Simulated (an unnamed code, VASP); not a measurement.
**TlGaF6 in two plane-wave programs**

One calculation is typed for both programs; each brings its own data sets. How far apart do they land? The cell is taken from a series of runs on this material, whose earlier steps may have relaxed, scaled, displaced or heated it; both programs get it as it stands.

Program: the unnamed code. Level of theory: plane waves, with VASP 6.6.1 beside it; G0W0 gap at PBEsol. Results are calculated unless marked as measured.

## Step 1: The starting structure

It takes space group R-3 (No. 148, trigonal). The conventional cell has a = 5.097 Å, b = 5.097 Å, c = 14.189 Å, α = 90.00°, β = 90.00°, γ = 120.00°. Nearest to Tl lie 6 F at 2.18 Å. Nearest to Ga lie 6 F at 1.90 Å. Nearest to F lie 1 Ga at 1.90 Å and 1 Tl at 2.18 Å. Farther neighbours and most contacts between anions are not listed.

Structure file:

```cif
data_structure
_symmetry_space_group_name_H-M 'P 1'
_symmetry_Int_Tables_number 1
_cell_length_a 5.5705
_cell_length_b 5.5705
_cell_length_c 5.5705
_cell_angle_alpha 54.450
_cell_angle_beta 54.450
_cell_angle_gamma 54.450
_cell_volume 106.41
loop_
_atom_site_label
_atom_site_type_symbol
_atom_site_fract_x
_atom_site_fract_y
_atom_site_fract_z
_atom_site_occupancy
Tl1 Tl 0.00000 0.00000 0.00000 1
Ga2 Ga 0.50000 0.50000 0.50000 1
F3 F 0.87943 0.58045 0.27252 1
F4 F 0.58045 0.27252 0.87943 1
F5 F 0.27252 0.87943 0.58045 1
F6 F 0.41955 0.72748 0.12057 1
F7 F 0.72748 0.12057 0.41955 1
F8 F 0.12057 0.41955 0.72748 1
```

## Step 2: unnamed code: G0W0 gap, PBEsol

The unnamed code runs on its default PAW (the set named soft_2) files.

Quasiparticle shifts depend on high empty states and on the cores, so they are the hardest test of two PAW sets.

Input file input.yaml:

```yaml
crystal:
  lattice:
    - [2.5484024353, 1.4713208321, 4.7298156209]
    - [-2.5484024353, 1.4713208321, 4.7298156209]
    - [0.0, -2.9426416641, 4.7298156209]
  atoms:
    - { symbol: Tl, position: [0.0, 0.0, 0.0] }
    - { symbol: Ga, position: [0.5, 0.5, 0.5] }
    - { symbol: F, position: [0.87943213, 0.58045027, 0.27252315] }
    - { symbol: F, position: [0.58045027, 0.27252315, 0.87943213] }
    - { symbol: F, position: [0.27252315, 0.87943213, 0.58045027] }
    - { symbol: F, position: [0.41954973, 0.72747685, 0.12056787] }
    - { symbol: F, position: [0.72747685, 0.12056787, 0.41954973] }
    - { symbol: F, position: [0.12056787, 0.41954973, 0.72747685] }
kpoints:
  mp_grid: { grid: [2, 2, 2] }
hamiltonian:
  xc: pbesol
scf:
  occupations: { method: fixed }
gw:
  n_empty_bands: 70
  ecut_chi: 114.29
  qp_bands: [v2, c2]
  qp_kpoints: [[0.5, 0.5, 0.0], [0.0, 0.0, 0.0]]
  screening: { model: contour_deformation }
```

Started as:

```bash
$ dft run input.yaml --threads 4 --pin off --max-ram 7372MiB --backend cpu --events-out ev --progress --plain --runs-dir out
```

Numbers of over 12 decimals in the logs are rounded to 6 here.

Output:

```text
Engine: dft, aarch64-unknown-linux-gnu
Pseudopotentials: kind: paw
Pseudopotential: Tl, paw, valence charge 13, recommended cutoff 420 eV (normal), Tl.paw
Pseudopotential: Ga, paw, valence charge 13, recommended cutoff 420 eV (normal), Ga.paw
Pseudopotential: F, paw, valence charge 7, recommended cutoff 420 eV (normal), F.paw
Functional definition: PBEsol
  exchange = pbesol_x
  correlation = pbesol_c
Crystal: 8 atoms, lattice volume = 106.407 Å³
Basis set: ecut = 420 eV, 2097 PW (Γ)
Bands: 42, of which v1, the nominal top of the filled ones, is band 34 counted from 1 (33 counted from 0)
Symmetry: 6 space group operations
Space group: R-3 (ITA 148), of the structure as read, at distance tolerance 4.7e-5 Å
k-points: 4 of 8
Non-local potential: Tl, projectors of the file, l = 0: 2, l = 1: 2, l = 2: 2, l = 3: 1
Non-local potential: Ga, projectors of the file, l = 0: 2, l = 1: 2, l = 2: 3, l = 3: 1
Non-local potential: F, projectors of the file, l = 0: 2, l = 1: 2, l = 2: 1
PAW form: soft (Blöchl's): semilocal exchange-correlation on the pseudo side does not see the compensation charge
PAW frozen core: Tl, regenerated for the run's functional, and the local potential with it (the file was generated under x = pbe(κ = 0.804, μ = 0.219515), c = pbe(β = 0.066725))
PAW frozen core: Ga, regenerated for the run's functional, and the local potential with it (the file was generated under x = pbe(κ = 0.804, μ = 0.219515), c = pbe(β = 0.066725))
PAW frozen core: F, regenerated for the run's functional, and the local potential with it (the file was generated under x = pbe(κ = 0.804, μ = 0.219515), c = pbe(β = 0.066725))
PAW one-centre angular grid: Tl, 590 points (default); XC on 64 Gauss nodes
PAW one-centre angular grid: Ga, 590 points (default); XC on 64 Gauss nodes
PAW one-centre angular grid: F, 110 points (default); XC on 64 Gauss nodes
Initial density: superposition of atomic densities (neutral atoms: chi_scale 0, normalization atom), corrected by the library's trained network
Initial wavefunctions: pseudopotential atomic-orbital guess
Functional: x = pbesol(κ = 0.804, μ = 0.123457), c = pbesol(β = 0.046)
SCF iter   1: F=—  HF=-19842.375375 eV  |F-HF|=—  |Δ(HF+E_count)|=         —  Δρ=1.43e-2  dr2=1.30e-1  ethr=1.77e-3  ⟨swp⟩=4.8  Hψ=556  notcnv=0  defer=24
preconditioner: auto → Resta (q_TF=auto, 2.532 Å⁻¹)  ε∞=3.7  [insulator: Δε(μ)=2.766 eV  Ē_g=17.964 eV  n_scr=26 (ndim 8)  ℏωp=29.7 eV  f_vac=0.157  ε∞_Penn≈3.7]
SCF iter   2: F=—  HF=-19842.338823 eV  |F-HF|=—  |Δ(HF+E_count)|=   3.66e-2  Δρ=1.97e-3  dr2=1.94e-3  ethr=1.91e-4  ⟨swp⟩=2.0  Hψ=268  notcnv=0  defer=24
SCF iter   3: F=—  HF=-19842.338840 eV  |F-HF|=—  |Δ(HF+E_count)|=   1.68e-5  Δρ=8.22e-4  dr2=5.02e-4  ethr=2.86e-6  ⟨swp⟩=2.0  Hψ=280  notcnv=0  defer=24
SCF iter   4: F=—  HF=-19842.339047 eV  |F-HF|=—  |Δ(HF+E_count)|=   2.07e-4  Δρ=3.01e-4  dr2=6.85e-5  ethr=7.38e-7  ⟨swp⟩=2.0  Hψ=256  notcnv=0  defer=24
SCF iter   5: F=—  HF=-19842.339062 eV  |F-HF|=—  |Δ(HF+E_count)|=   1.53e-5  Δρ=8.87e-5  dr2=8.36e-6  ethr=1.01e-7  ⟨swp⟩=2.0  Hψ=247  notcnv=0  defer=8
SCF iter   6: F=—  HF=-19842.339073 eV  |F-HF|=—  |Δ(HF+E_count)|=   1.12e-5  Δρ=2.46e-5  dr2=8.09e-7  ethr=1.23e-8  ⟨swp⟩=2.5  Hψ=295  notcnv=0  defer=13
SCF iter   7: F=-19842.339075 eV  HF=-19842.339075 eV  |F-HF|=3.31e-8  |Δ(HF+E_count)|=   1.61e-6  Δρ=3.82e-6  dr2=2.31e-8  ethr=1.47e-10  ⟨swp⟩=8.8  Hψ=580  notcnv=0
SCF 1 converged in 7 iterations: F = -19842.339075 eV  dr2 = 2.31e-8
  greatest PAW one-centre occupation: 0.998 electrons in one spin orbital (limit 2), on the Ga atom at site 1 (counted from 0), in its partial waves of l = 2
NSCF: frozen V_eff on 4 k-points
G₀W₀ screening: q 1/4
[... further progress lines ...]
NSCF: frozen V_eff on 1 k-points
NSCF: frozen V_eff on 1 k-points
[...]
SCF converged after 7 iterations
Free energy (F): -19842.339075 eV
Harris-Foulkes:  -19842.339075 eV  (|F-HF|=3.31e-8)
Internal energy: -19842.339075 eV  (E = F + TS)
E sigma→0 (E₀):  -19842.339075 eV
Fermi energy:    1.990730 eV
--- Per-component energies (eV) ---
  E_band       = -354.963425
  E_kinetic    = 1691.620084
  E_local      = -6853.670244  (includes V_loc(G=0)·N_el)
  E_nonlocal   = 1203.342066
  E_hartree    = 2761.594742
  E_xc         = -757.124465
  E_vxc        = -794.644854  (∫ρ·V_xc dr)
  E_paw        = -13156.940413  (= ΣΔE_a)
  E_vpaw       = -1124.815789  (= ΣTr[D̂ρ^β])
  E_aug_tail   = 0.012287  (compensation charges beyond the density's cutoff)
  E_ewald      = -4732.329031
  E_core_change = 1.155899  (= ΣΔE_core)
  E_smearing   = -0.000000  (= −TS)
  E_closure    = 0.000000  (closes the sum)
  Σ components = -19842.339075   (vs F -19842.339075, Δ=0.00e0)
--- Band table (eV) ---
  k-point 0: bands = [... 30 lower, 1.6147, 1.6147, 1.8698, 1.8698, 4.8628, 11.2734, 12.3383, 13.3541, ... 4 higher]
  k-point 1: bands = [... 30 lower, 1.5774, 1.6197, 1.7247, 1.7541, 6.3132, 9.5719, 12.5019, 13.3347, ... 4 higher]
  k-point 2: bands = [... 30 lower, 1.5664, 1.6315, 1.9094, 1.9907, 6.6016, 10.7886, 11.7278, 12.5092, ... 4 higher]
  k-point 3: bands = [... 30 lower, 1.6827, 1.6827, 1.7513, 1.7513, 6.3000, 9.3988, 13.2831, 13.7876, ... 4 higher]
--- G₀W₀: contour deformation, 5 samples at zero and on the imaginary axis and 2 off it, 8 q-points, 70 empty bands' worth ---
  eigenvalues of the whole cell's RPA ε∞ on this k-mesh (on a slab, of 1 + 4πα/V) = 2.8050, 2.8050, 2.9165; static W/v taken at q = 0 is 0.352182
  bands read: the sum over 104 bands ends inside a degenerate multiplet in 1 slot, whose members it reads at an even weight; the widest, k=3: bands 104 to 105 (counted from 1) at 1/2 each
  `?` marks the rows in doubt; gw_qp.tsv's column doubts and the gw_qp event give each row's grounds
    ik  band        ε_KS         Σx   Σc(E_QP)       V_xc       Z   E_QP_lin       E_QP  E_QP is
     0    33      1.8698   -32.7868     6.3521   -25.2638  0.7323     0.6608     0.6989  root
     0    34      1.8698   -32.7868     6.3521   -25.2638  0.7323     0.6608     0.6989  root
     0    35      4.8628   -14.8673    -2.4047   -18.8798  0.8096     6.5113     6.4707  root
     0    36     11.2734   -14.9264    -4.2221   -21.5043  0.8102    13.9676    13.6292  root ?
     2    33      1.9094   -32.8477     6.4613   -25.1896  0.7314     0.6720     0.7126  root
     2    34      1.9907   -32.7381     6.4908   -25.0729  0.7300     0.7777     0.8164  root
     2    35      6.6016   -17.3188    -2.6392   -21.8819  0.7930     8.6064     8.5255  root
     2    36     10.7886   -15.1361    -3.9471   -21.4770  0.7858    13.3613    13.1823  root ?
```

Run time: 3.5 s. Hardware: 4 threads of Arm Neoverse V1, shared host; peak memory 0.4 GiB.

In the SCF lines HF is the Harris–Foulkes energy and dr2 the Hartree energy of the density residual, in eV; the loop may stop once dr2 is under the threshold and the program's other checks hold. Hψ counts applications of the Hamiltonian.

## Step 3: VASP: G0W0 gap, PBEsol

The same cell, functional and mesh now go to VASP, with its own data sets.

Lines of VASP's logs that name or quote its potential files are left out.

The run reads the wave functions of an earlier VASP run, which isn't shown here.

Input file INCAR:

```
SYSTEM = TlGaF6
PREC = Accurate
ENCUT = 520
ISMEAR = 0
SIGMA = 0.01
LREAL = .FALSE.
GGA = PS
NBANDS = 105
ALGO = EVGW0
NELMGW = 1
ENCUTGW = 114.29
NOMEGA = 64
PRECFOCK = Fast
NBANDSGW = 43
LWAVE = .FALSE.
LCHARG = .FALSE.
```

Input file POSCAR:

```
TlGaF6
1.0
    2.5484024353      1.4713208321      4.7298156209
   -2.5484024353      1.4713208321      4.7298156209
    0.0000000000     -2.9426416641      4.7298156209
Tl Ga F
1 1 6
Direct
    0.0000000000      0.0000000000      0.0000000000
    0.5000000000      0.5000000000      0.5000000000
    0.8794321300      0.5804502700      0.2725231500
    0.5804502700      0.2725231500      0.8794321300
    0.2725231500      0.8794321300      0.5804502700
    0.4195497300      0.7274768500      0.1205678700
    0.7274768500      0.1205678700      0.4195497300
    0.1205678700      0.4195497300      0.7274768500
```

Input file KPOINTS:

```
Automatic mesh
0
Gamma
2 2 2
0 0 0
```

The projector-augmented-wave data sets are Tl_d_GW, Ga_d_GW and F_GW (PBE family, release 64).

Started as:

```bash
$ export OMP_NUM_THREADS=3
$ mpirun -np 1 vasp_std
```

Output:

```text
[banner, memory and clock lines left out]
running    1 mpi-ranks, on    1 nodes
 distrk:  each k-point on    1 cores,    1 groups
 distr:  one band on    1 cores,    1 groups
 Offloading initialized ...    1 GPUs detected
 POSCAR found type information on POSCAR TlGaF
 POSCAR found :  3 types and       8 ions
|                                                                             |
|               ----> ADVICE to this user running VASP <----                  |
|                                                                             |
|     You enforced a specific xc type in the INCAR file but a different       |
|     [... a line on the potential file left out ...]
|     I HOPE YOU KNOW WHAT YOU ARE DOING!                                     |
|                                                                             |

|                                                                             |
|           W    W    AA    RRRRR   N    N  II  N    N   GGGG   !!!           |
|           W    W   A  A   R    R  NN   N  II  NN   N  G    G  !!!           |
|           W    W  A    A  R    R  N N  N  II  N N  N  G       !!!           |
|           W WW W  AAAAAA  RRRRR   N  N N  II  N  N N  G  GGG   !            |
|           WW  WW  A    A  R   R   N   NN  II  N   NN  G    G                |
|           W    W  A    A  R    R  N    N  II  N    N   GGGG   !!!           |
|                                                                             |
|     The default for ENCUTGWSOFT is different in this version of VASP.       |
|     please manually set ENCUTGWSOFT =114.29 in the INCAR file.              |
|                                                                             |

 LDA part: xc-table for (Slater+PW92), standard interpolation
 found WAVECAR, reading the header
 POSCAR, INCAR and KPOINTS ok, starting setup
 FFT: planning ... GRIDC
 FFT: planning ... GRID_SOFT
 FFT: planning ... GRID
 reading WAVECAR
 the WAVECAR file was read successfully
 initial charge from wavefunction

 The Fermi energy was updated, please check that it is located mid-gap
 values below the HOMO (VB) or above the LUMO (CB) will cause erroneous energies
 E-fermi :  -0.2040

 calculate exact exchange contribution
 the WAVEDER file was read successfully
energies w=
    0.000    0.000    1.286    0.000    2.570    0.000    3.848    0.000
    5.119    0.000    6.381    0.000    7.631    0.000    8.867    0.000
   10.090    0.000   11.297    0.000   12.489    0.000   13.666    0.000
   14.827    0.000   15.973    0.000   17.105    0.000   18.223    0.000
   19.330    0.000   20.426    0.000   21.512    0.000   22.591    0.000
   23.663    0.000   24.732    0.000   25.798    0.000   26.864    0.000
   27.933    0.000   29.005    0.000   30.085    0.000   31.174    0.000
   32.274    0.000   33.390    0.000   34.524    0.000   35.679    0.000
   36.859    0.000   38.068    0.000   39.310    0.000   40.590    0.000
   41.912    0.000   43.284    0.000   44.711    0.000   46.200    0.000
   47.760    0.000   49.400    0.000   51.131    0.000   52.964    0.000
   54.915    0.000   57.000    0.000   59.238    0.000   61.652    0.000
   64.270    0.000   67.124    0.000   70.254    0.000   73.708    0.000
   77.545    0.000   81.840    0.000   86.687    0.000   92.206    0.000
   98.552    0.000  105.934    0.000  114.631    0.000  125.031    0.000
  137.689    0.000  153.427    0.000  173.509    0.000  200.000    0.000
 responsefunction array rank=     314
 LDA part: xc-table for (Slater+PW92), standard interpolation

 allocating  64 responsefunctions rank=   314
 shmem allocating  64 responsefunctions rank=   314
 response function shared by NCSHMEM nodes    1
 Doing            64  frequencies on each core in blocks of            64
NQ=   1    0.0000    0.0000    0.0000,
|.........|.........|.........|.........|.........|.........|.........|.........
 performed         75000 updates of chi_q(r,r)
 total number of BLAS operations         53.15 Gflops
NQ=   2    0.5000    0.0000    0.0000,
|.........|.........|.........|.........|.........|.........|.........|.........
 performed        186000 updates of chi_q(r,r)
 total number of BLAS operations        126.07 Gflops
NQ=   3    0.5000    0.5000    0.0000,
|.........|.........|.........|.........|.........|.........|.........|.........
 performed        297000 updates of chi_q(r,r)
 total number of BLAS operations        205.24 Gflops
NQ=   4    0.5000    0.5000    0.5000,
|.........|.........|.........|.........|.........|.........|.........|.........
 performed        372000 updates of chi_q(r,r)
 total number of BLAS operations        264.65 Gflops
 resolving degeneracies of screened two electron integrals

 calculate QP shifts <psi_nk| G(iteration)W_0 |psi_nk>: iteration 1
 entering main loop
```

## Rerun on a finer frequency grid

The frequency grid of VASP's run of step 3 drew no warning, which doesn't mean that it is fine enough. The input set NOMEGA = 64 and nothing else about the grid, which reaches 200 eV with a spacing of 1.22 eV near 10 eV. Unless CSHIFT is set, fewer frequencies also mean a wider broadening of the response, and a wide broadening shifts the quasiparticle levels.

The rerun takes more frequencies, sets the end of the grid's dense part (OMEGAMAX), and fixes CSHIFT so that grid and broadening can be tested one at a time. After a fresh ground state and empty bands, the GW step runs with these changes:

```diff
-NOMEGA = 64
+NOMEGA = 384
+MAXMEM = 1400
+OMEGAMAX = 30
+CSHIFT = 0.2
```

MAXMEM only caps each rank's memory. Started by `mpirun -np 7 vasp_std`, it gives these band edges in OUTCAR:

```text
 k-point   3 :       0.5000    0.5000    0.0000
  band No.  KS-energies  QP-energies   sigma(KS)   V_xc(KS)     V^pw_x(r,r')   Z            occupation Imag(sigma)
    ...
     35      -1.6284      -2.8657     -24.4460     -22.7398     -30.3977       0.7252       2.0000       0.0684
    ...
 k-point   1 :       0.0000    0.0000    0.0000
  band No.  KS-energies  QP-energies   sigma(KS)   V_xc(KS)     V^pw_x(r,r')   Z            occupation Imag(sigma)
    ...
     36       1.2204       2.8521     -14.0045     -16.0308     -12.0300       0.8053       0.0000      -0.0232
```

All runs of the test:

| run | NOMEGA | OMEGAMAX (eV) | CSHIFT (eV) | spacing near 10 eV (eV) | gap (eV) |
| --- | --- | --- | --- | --- | --- |
| first run | 64 | default | default | 1.22 | 6.224 |
| the same again | 64 | default | default | 1.22 | 6.224 |
| test | 192 | 30 | 0.4 | 0.30 | 5.732 |
| test | 192 | 30 | 0.2 | 0.30 | 5.720 |
| rerun | 384 | 30 | 0.2 | 0.15 | 5.718 |

Doubling the grid from 192 to 384 points moves the gap by 2 meV. Halving the broadening from 0.4 to 0.2 eV moves it by 12 meV. So the frequency integration is now good to about 0.02 eV. The first run was on 1 × NVIDIA H100 80GB HBM3 (shared with other runs) with 1 MPI rank × 3 threads of AMD EPYC 7R13 (Zen 3), shared host. The new runs used another build of VASP 6.6.1, on 7 MPI ranks of AMD EPYC (Zen 5) in a virtual machine, shared host.

The quasiparticle gap on this mesh is 5.72 eV, not 6.22 eV: the first grid put it 0.51 eV (9 %) too high. The smallest direct gap goes from 6.34 to 5.84 eV. Any other number that rests on VASP's first quasiparticle levels is still that of the coarse grid. Convergence in the bands, the response cutoff and the k mesh is a separate matter, which this test doesn't settle.

[end of part 1 of 2]

[Lines on the potential files, build, host, timing and source positions are cut from VASP's logs without a mark.]

[Logs are printed without paths, hosts, clocks, repeated set-up lines and the standing remarks that a program may print on its own settings, such as how far it seeks lower states.]

[Hosts, paths, dates, database ids (printed as entryN), source tags and the programs' standing remarks are cut or masked in the printed files.]
